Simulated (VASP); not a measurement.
**Si: G0W0 quasiparticle levels with PBE**

Si:

```
CELL_PARAMETERS angstrom
0.00000 2.71550 2.71550
2.71550 0.00000 2.71550
2.71550 2.71550 0.00000
ATOMIC_POSITIONS crystal
Si 0.00000 0.00000 0.00000
Si 0.25000 0.25000 0.25000
```

* Program: VASP 6.6.1
* Task: G0W0 quasiparticle levels
* Functional: PBE
* Potentials or basis: VASP PAW PBE potentials, release 64 (Si_GW)
* Cutoff: 500 eV
* k mesh: 2 × 2 × 2
* Occupations: gaussian, width 0.01 eV
* Spin: no spin polarisation
* Dipole correction: no
* GW scheme: G0W0
* GW iterations: 1
* Cutoff of the response function: 180
* Frequency points: 48
* Empty bands: 399
* Further INCAR settings: ALGO = EVGW0; EDIFF = 1e-08; NBANDS = 403

```json
{
 "Band gap on the k mesh, mean-field level": "0.60 eV, indirect (least direct gap 2.44 eV)",
 "Quasiparticle gap": "1.14 eV",
 "Least direct quasiparticle gap": "3.17 eV"
}
```

Mean-field levels at points of the mesh, in eV from the valence-band top:
```
           k point  band 1  band 2  band 3  band 4  band 5  band 6  band 7  band 8
(0.00, 0.00, 0.00)  -12.02    0.00    0.00    0.00    2.44    2.44    2.44    3.38
(0.50, 0.00, 0.00)   -9.67   -7.04   -1.23   -1.23    1.49    3.20    3.20    7.64
(0.50, 0.50, 0.00)   -7.85   -7.85   -2.92   -2.92    0.60    0.60   10.05   10.05
```

Wall time 57 s on 1 thread of Intel Xeon 8259CL (shared host), peak memory 0.27 GiB.

Caveat: the k points lie up to 1.00 Å⁻¹ apart; screening cutoff and mesh are small and nothing is extrapolated, so the quasiparticle values aren't converged. A k mesh can miss the band edges.

Follow-up:

There is a warning in the output of the VASP run above:

```
Automatic setting of frequency mesh for GW failed. Frequency mesh
properly not suitable for determining QP energies. Consider
increasing number of kpoints.
```

The frequency grid, with NOMEGA = 48 and OMEGAMAX left to VASP, is too coarse for a Kohn–Sham gap of 0.60 eV. The warning speaks of k-points, but it appears when OMEGAMAX/NOMEGA is more than about half the Kohn–Sham gap, and a denser frequency grid ends it on the same k mesh.

The run was repeated with these lines in the INCAR, and nothing else changed:

```
NOMEGA = 112
OMEGAMAX = 30
```

The warning no longer appears. A third run, with NOMEGA = 208, tests whether that is enough.

|  | first run | second run | third run |
| --- | --- | --- | --- |
| quasiparticle gap (eV) | 1.14 | 1.09 | 1.15 |
| least direct quasiparticle gap (eV) | 3.17 | 3.12 | 3.21 |

The gap is not yet settled: the two finer grids differ by 0.06 eV. VASP's default broadening (CSHIFT) shrinks with the grid's spacing, so finer grids also sharpen the poles, and the three values, 1.09 to 1.15 eV, show the uncertainty from this source. The k mesh, the bands and the response cutoff are unchanged, so this says nothing about their convergence.

All runs used VASP 6.6.1, the later ones in a build with local bug fixes that don't change this comparison. The second took 34 s on one core of an Intel Xeon 6975P-C, on a shared host.

Launch command:

```sh
cat potpaw_PBE.64/Si_GW/POTCAR > POTCAR
cp INCAR.step1 INCAR
mpirun -np 1 vasp_std > vasp.out
cp INCAR.step2 INCAR
mpirun -np 1 vasp_std > vasp.out
cp INCAR.step3 INCAR
mpirun -np 1 vasp_std > vasp.out
```
